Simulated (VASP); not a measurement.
# Mg2C (Fm-3m) in VASP: a series of runs, part 2 of 2

VASP 6.6.1.

## Step 3: Dielectric tensor, r2SCAN

File INCAR:

```
PREC     = Accurate       # precision mode
ENCUT    = 520            # plane-wave cutoff, eV
EDIFF    = 1E-8           # SCF threshold, eV
ISMEAR   = 0              # smearing method
SIGMA    = 0.01           # smearing width, eV
LREAL    = F              # projectors in reciprocal space
LASPH    = T              # aspherical terms in the spheres
NELM     = 80             # most SCF steps
ALGO     = Normal         # electronic algorithm
ISIF     = 2              # what is computed and relaxed
LWAVE    = F              # write WAVECAR
LCHARG   = F              # write CHGCAR
METAGGA  = R2SCAN         # meta-GGA
LMIXTAU  = T            
LCALCEPS = T
```

File KPOINTS:

```
regular mesh
0
Gamma
  6 6 6
```

File POSCAR:

```
Mg2C
1.0
    0.0000000000      2.7109426128      2.7109426128
    2.7109426128      0.0000000000      2.7109426128
    2.7109426128      2.7109426128      0.0000000000
C Mg
1 2
Direct
    0.0000000000      0.0000000000      0.0000000000
    0.2500000000      0.2500000000      0.2500000000
    0.7500000000      0.7500000000      0.7500000000
```

Potentials or basis: VASP PAW PBE potentials, release 64 (C, Mg).

Run with:

```
> cat potpaw_PBE.64/C/POTCAR potpaw_PBE.64/Mg/POTCAR > POTCAR
> mpirun -np 1 vasp_std > vasp.out
```

OUTCAR:

```text
PREC = Accurate
   ENCUT = 520
   EDIFF = 1E-8
   ISMEAR = 0
   LREAL = F
   LASPH = T
   NELM = 80
   ISIF = 2
   METAGGA = R2SCAN

 ion  position               nearest neighbor table
   1  0.000  0.000  0.000-   3 2.35   3 2.35   3 2.35   2 2.35   2 2.35   2 2.35   3 2.35   2 2.35

   2  0.250  0.250  0.250-   1 2.35   1 2.35   1 2.35   1 2.35   3 2.71   3 2.71   3 2.71   3 2.71
                             3 2.71   3 2.71
   3  0.750  0.750  0.750-   1 2.35   1 2.35   1 2.35   1 2.35   2 2.71   2 2.71   2 2.71   2 2.71
                             2 2.71   2 2.71

  LATTYP: Found a face centered cubic cell.
 ALAT       =     5.4218852256

  Lattice vectors:

 A1 = (   0.0000000000,   2.7109426128,   2.7109426128)
 A2 = (   2.7109426128,   0.0000000000,   2.7109426128)
 A3 = (   2.7109426128,   2.7109426128,   0.0000000000)

Analysis of symmetry for initial positions (statically):
=====================================================================
 Subroutine PRICEL returns:
 Original cell was already a primitive cell.

 Routine SETGRP: Setting up the symmetry group for a
 face centered cubic supercell.

 Subroutine GETGRP returns: Found 48 space group operations
 (whereof 48 operations were pure point group operations)
 out of a pool of 48 trial point group operations.

The static configuration has the point symmetry O_h .

Analysis of symmetry for dynamics (positions and initial velocities):
=====================================================================
 Subroutine PRICEL returns:
 Original cell was already a primitive cell.

 Routine SETGRP: Setting up the symmetry group for a
 face centered cubic supercell.

 Subroutine GETGRP returns: Found 48 space group operations
 (whereof 48 operations were pure point group operations)
 out of a pool of 48 trial point group operations.

The dynamic configuration has the point symmetry O_h .

 Subroutine INISYM returns: Found 48 space group operations
 (whereof 48 operations are pure point group operations),
 and found     1 'primitive' translations

----------------------------------------------------------------------------------------

                                     Primitive cell

  volume of cell :      39.8466

  direct lattice vectors                    reciprocal lattice vectors
     0.000000000  2.710942613  2.710942613    -0.184437692  0.184437692  0.184437692
     2.710942613  0.000000000  2.710942613     0.184437692 -0.184437692  0.184437692
     2.710942613  2.710942613  0.000000000     0.184437692  0.184437692 -0.184437692

  length of vectors
     3.833851810  3.833851810  3.833851810     0.319455454  0.319455454  0.319455454

  position of ions in fractional coordinates (direct lattice)
     0.000000000  0.000000000  0.000000000
     0.250000000  0.250000000  0.250000000
     0.750000000  0.750000000  0.750000000

  ion indices of the primitive-cell ions
   primitive index   ion index
                 1           1
                 2           2
                 3           3

----------------------------------------------------------------------------------------

 KPOINTS: regular mesh

[... 79 lines left out ...]
  volume/ion in A,a.u.               =      13.28        89.63
  Fermi-wavevector in a.u.,A,eV,Ry     =   0.958608  1.811507 12.502799  0.918930
  Thomas-Fermi vector in A             =   2.087731
   LORBIT       =      0    0 simple, 1 ext, 2 COOP (PROOUT), +10 PAW based schemes
   METAGGA = R2SCAN    functional components
   LHFCALC =     F    Hartree Fock is set to
   AEXX    =    0.0000 exact exchange contribution
   IVDW    =     0    specifies the selected vdW correction
   LEPSILON=     F    determine dielectric tensor
   LRPA    =     F    only Hartree local field effects (RPA)
   LRPA       =     F
 non-spin polarized calculation
 Gauss-broadening in eV      SIGMA  =   0.01
  energy-cutoff  :      520.00
  volume of cell :       39.85
 maximum number of plane-waves:      1090
 NGX is ok and might be reduce to    30
   NGX = 15   NGY = 15   NGZ = 15

 number of electron       8.0000000 magnetization

 Free energy of the ion-electron system (eV)
  ---------------------------------------------------
  ext. energy  EPLUGINS =         0.00000000
  ---------------------------------------------------
  free energy    TOTEN  =       -17.80318982 eV

  energy without entropy =      -17.80318982  energy(sigma->0) =      -17.80318982

 E-fermi :   3.7231     XC(G=0): -10.3991

 val. band max:        3.6501596939   @ k =   0.0000   0.0000   0.0000
 cond. band min:   10000.0000000000   @ k =   0.0000   0.0000   0.0000
 fundamental gap:   9996.3498403061
 Fermi energy:         3.7230887116

 k-point     1 :       0.0000    0.0000    0.0000
  band No.  band energies     occupation
      1      -7.6421      2.00000
      2       3.6500      2.00000
      3       3.6500      2.00000
      4       3.6502      2.00000
      5   10000.0000      0.00000
      6   10000.0000      0.00000
      7   10000.0000      0.00000
      8   10000.0000      0.00000
[... 243 lines left out ...]
 k-point    24 :       0.0000    0.3333    0.1667
  band No.  band energies     occupation
      1      -6.6676      2.00000
      2       0.5115      2.00000
      3       2.7649      2.00000
      4       2.8504      2.00000
      5   10000.0000      0.00000
      6   10000.0000      0.00000
      7   10000.0000      0.00000
      8   10000.0000      0.00000

 [... further k-points ...]

------------------------ aborting loop because EDIFF is reached ----------------------------------------

            Ionic dipole moment: p[ion]=(     0.00000     0.00000     0.00000 ) |e| Angst

 Total electronic dipole moment: p[elc]=(     0.00001     0.00001     0.01442 ) |e| Angst

 MACROSCOPIC STATIC DIELECTRIC TENSOR (including local field effects)
 ------------------------------------------------------
           7.546729     0.000000    -0.000000
          -0.000000     7.546729    -0.000000
           0.000000     0.000000     7.546729
 ------------------------------------------------------

 PIEZOELECTRIC TENSOR (including local field effects) (e Angst)
          XX          YY          ZZ          XY          YZ          ZX
  --------------------------------------------------------------------------------
  x     0.00000     0.00000     0.00000     0.00000     0.00000     0.00000
  y     0.00000     0.00000     0.00000     0.00000     0.00000     0.00000
  z     0.00000     0.00000     0.00000     0.00000     0.00000     0.00000

 PIEZOELECTRIC TENSOR (including local field effects) (C/m^2)
          XX          YY          ZZ          XY          YZ          ZX
  --------------------------------------------------------------------------------
  x     0.00000     0.00000     0.00000     0.00000     0.00000     0.00000
  y     0.00000     0.00000     0.00000     0.00000     0.00000     0.00000
  z     0.00000     0.00000     0.00000     0.00000     0.00000     0.00000

 BORN EFFECTIVE CHARGES (including local field effects) (in |e|, cummulative output)
 ---------------------------------------------------------------------------------
 ion    1
    1    -3.10879     0.00000     0.00000
    2    -0.00000    -3.10879    -0.00000
    3    -0.00000    -0.00000    -3.10879
 ion    2
    1     1.55439    -0.00000    -0.00000
    2    -0.00000     1.55439    -0.00000
    3    -0.00000     0.00000     1.55439
 ion    3
    1     1.55439    -0.00000    -0.00000
    2    -0.00000     1.55439     0.00000
    3     0.00000     0.00000     1.55439

  FORCE on cell =-STRESS in cart. coord.  units (eV):
  Direction    XX          YY          ZZ          XY          YZ          ZX
  --------------------------------------------------------------------------------------
  -------------------------------------------------------------------------------------
  Total       -0.1058217     -0.1058217     -0.1058217     -0.0000000      0.0000000     -0.0000000
  in kB       -4.2549479     -4.2549479     -4.2549479     -0.0000000      0.0000000     -0.0000000
  external PRESSURE =      -4.2549479 kB  Pullay stress =       0.0000000 kB

 VOLUME and BASIS-vectors are now :
 -----------------------------------------------------------------------------
  energy-cutoff  :      520.00
  volume of cell :       39.85
      direct lattice vectors                 reciprocal lattice vectors
     0.000000000  2.710942613  2.710942613    -0.184437692  0.184437692  0.184437692
     2.710942613  0.000000000  2.710942613     0.184437692 -0.184437692  0.184437692
     2.710942613  2.710942613  0.000000000     0.184437692  0.184437692 -0.184437692

 POSITION                                       TOTAL-FORCE (eV/Angst)
 -----------------------------------------------------------------------------------
      0.00000      0.00000      0.00000        -0.000000     -0.000000     -0.000000
      1.35547      1.35547      1.35547         0.000000      0.000000      0.000000
      4.06641      4.06641      4.06641        -0.000000     -0.000000     -0.000000
 -----------------------------------------------------------------------------------
    total drift:                                0.000000     -0.000000     -0.000000

  FREE ENERGIE OF THE ION-ELECTRON SYSTEM (eV)
  ---------------------------------------------------
  free  energy   TOTEN  =       -17.8031898224 eV

  energy  without entropy=      -17.8031898224  energy(sigma->0) =      -17.80318982
```

Run time: 40 min. Hardware: 1 thread of Intel Xeon 8259CL, shared host; peak memory 0.27 GiB.

Results:

- Band gap on the k mesh: 1.11 eV (least direct gap 1.95 eV)
- Electronic dielectric tensor (diagonal): 7.55
- Born charges (mean of the diagonal): C -3.11; Mg +1.55 e

Levels at points of the mesh, in eV from the valence-band top:
| k point | band 1 | band 2 | band 3 | band 4 | band 5 | band 6 | band 7 | band 8 |
| --- | --- | --- | --- | --- | --- | --- | --- | --- |
| (0.00, 0.00, 0.00) | -11.29 | 0.00 | 0.00 | 0.00 | 1.95 | 7.20 | 7.20 | 7.20 |
| (0.50, 0.00, 0.00) | -9.77 | -4.82 | -0.43 | -0.43 | 4.03 | 6.11 | 6.11 | 6.63 |
| (0.50, 0.50, 0.00) | -9.29 | -4.10 | -1.58 | -1.58 | 1.11 | 4.76 | 9.96 | 10.24 |

Electronic dielectric tensor:
```
7.55 0.00 0.00
0.00 7.55 0.00
0.00 0.00 7.55
```

Born effective charge tensors (e):
atom 1, C
```
-3.11  0.00  0.00
 0.00 -3.11  0.00
 0.00  0.00 -3.11
```
atom 2, Mg
```
1.55 0.00 0.00
0.00 1.55 0.00
0.00 0.00 1.55
```
atom 3, Mg
```
1.55 0.00 0.00
0.00 1.55 0.00
0.00 0.00 1.55
```

Dipole moments of the cell (e·Å, modulo the quantum; the electronic one includes what the last applied field induces): ionic 0.000, 0.000, 0.000; electronic 0.000, 0.000, 0.014

Caveat: the structure was generated, so it needn't be the stable form of Mg2C; the PAW data sets were made with another functional, which shifts forces and pressure a little. A k mesh can miss the band edges.

Where the log of VASP gives a gap of about 10000 eV, its empty bands hold a placeholder energy. The results here don't use that gap.

Follow-up:

The output of one of the VASP runs behind these results (Mg2C, r2SCAN, 6×6×6 mesh) holds a warning:

```
One or more components of EFIELD_PEAD are too large for comfort. In
all probability, you are too near to the onset of Zener tunneling.
Possible SOLUTIONS:
) Choose a smaller electric field.
) Use a less dense grid of k-points.
```

The finite field is too strong for this gap and k mesh. Near the onset of Zener tunnelling the polarised state is no longer stable, and the response needn't be linear. A weaker field also needs a tight EDIFF, as the signal shrinks with it.

So the calculation was run again with this line in the INCAR, and nothing else changed:

```
EFIELD_PEAD = 0.002 0.002 0.002
```

The warning no longer appears.

|  | first run | second run |
| --- | --- | --- |
| electronic dielectric constant, mean of the diagonal | 7.55 | 7.57 |
| largest Born charge in size, mean of the diagonal (e) | 3.11 | 3.21 |

With the change the largest Born charge rises by 0.10 e. The weaker field's signal is nearer the noise of the electronic convergence, so the difference is a guide to the uncertainty rather than a correction.

Both runs used VASP 6.6.1, the later one in a build with local bug fixes that don't change this comparison. The second took 9.7 min on one core of an Intel Xeon Platinum 8375C, on a shared host.
